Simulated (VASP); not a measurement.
The system is Mg.

```xyz
1
Lattice="2.5172 0.0000 0.0000 -1.2586 2.1799 0.0000 0.0000 0.0000 2.3405" Properties=species:S:1:pos:R:3 pbc="T T T"
Mg    0.0000    0.0000    0.0000
```

Base run:

```yaml
Program: VASP 6.6.1
Functional: PBE
Potentials_or_basis: VASP PAW PBE potentials, release 64 (Mg_sv)
Cutoff: 600 eV
k_mesh: 14 × 14 × 13
Occupations: fermi-dirac, width 0.1 eV
Spin: no spin polarisation
```

Its results: band gap on the k mesh zero (band 5 reaches 9.76 eV, above the bottom of band 6 at 4.24 eV); pressure 67.3 GPa.

Question: The run is repeated on the same cell with these changes: potentials or basis from VASP PAW PBE potentials, release 64 (Mg_sv) to VASP PAW PBE potentials, release 64 (Mg); cutoff from 600 eV to 520 eV; further incar settings from ALGO = Normal; EDIFF = 1e-06; NBANDS = 11 to ALGO = Normal; EDIFF = 1e-06; NBANDS = 7; valence electrons from 10 to 2. What comes out?

Answer: Band gap on the k mesh zero (band 1 reaches 10.20 eV, above the bottom of band 2 at 4.66 eV); pressure 68.4 GPa.

Caveats: the cutoff is under 1.25 times the usual one of these potentials, so pressure, stress and relaxed cells hold a basis-set (Pulay) error (some runs).

A closer look at the VASP input:

A setting needs another look in one of the VASP runs behind these results (Mg, PBE, 14×14×13 mesh, Mg_sv). ENCUT = 600 eV leaves little margin over the default cutoff (ENMAX) of the Mg_sv potential. An incomplete basis shows most in the stress, where it acts as a false pressure (Pulay stress), and so also in a relaxed cell. The usual choice for stresses is about 1.3 times the largest ENMAX.

The run was repeated with this line in the INCAR, and nothing else changed:

```
ENCUT = 650
```

|  | first run | second run |
| --- | --- | --- |
| pressure (GPa) | 67.34 | 66.58 |

With the change the pressure falls by 0.76 GPa. As far as this setting goes, the second run's values are the better ones. The other settings and the input cell are as before, and weren't tested.

Both runs used VASP 6.6.1, the later one in a build with local bug fixes that don't change this comparison. The second took 15 s on one core of an Intel Xeon Platinum 8259CL, on a shared host.

Command line of the runs: `mpirun -np 1 vasp_std > vasp.out`
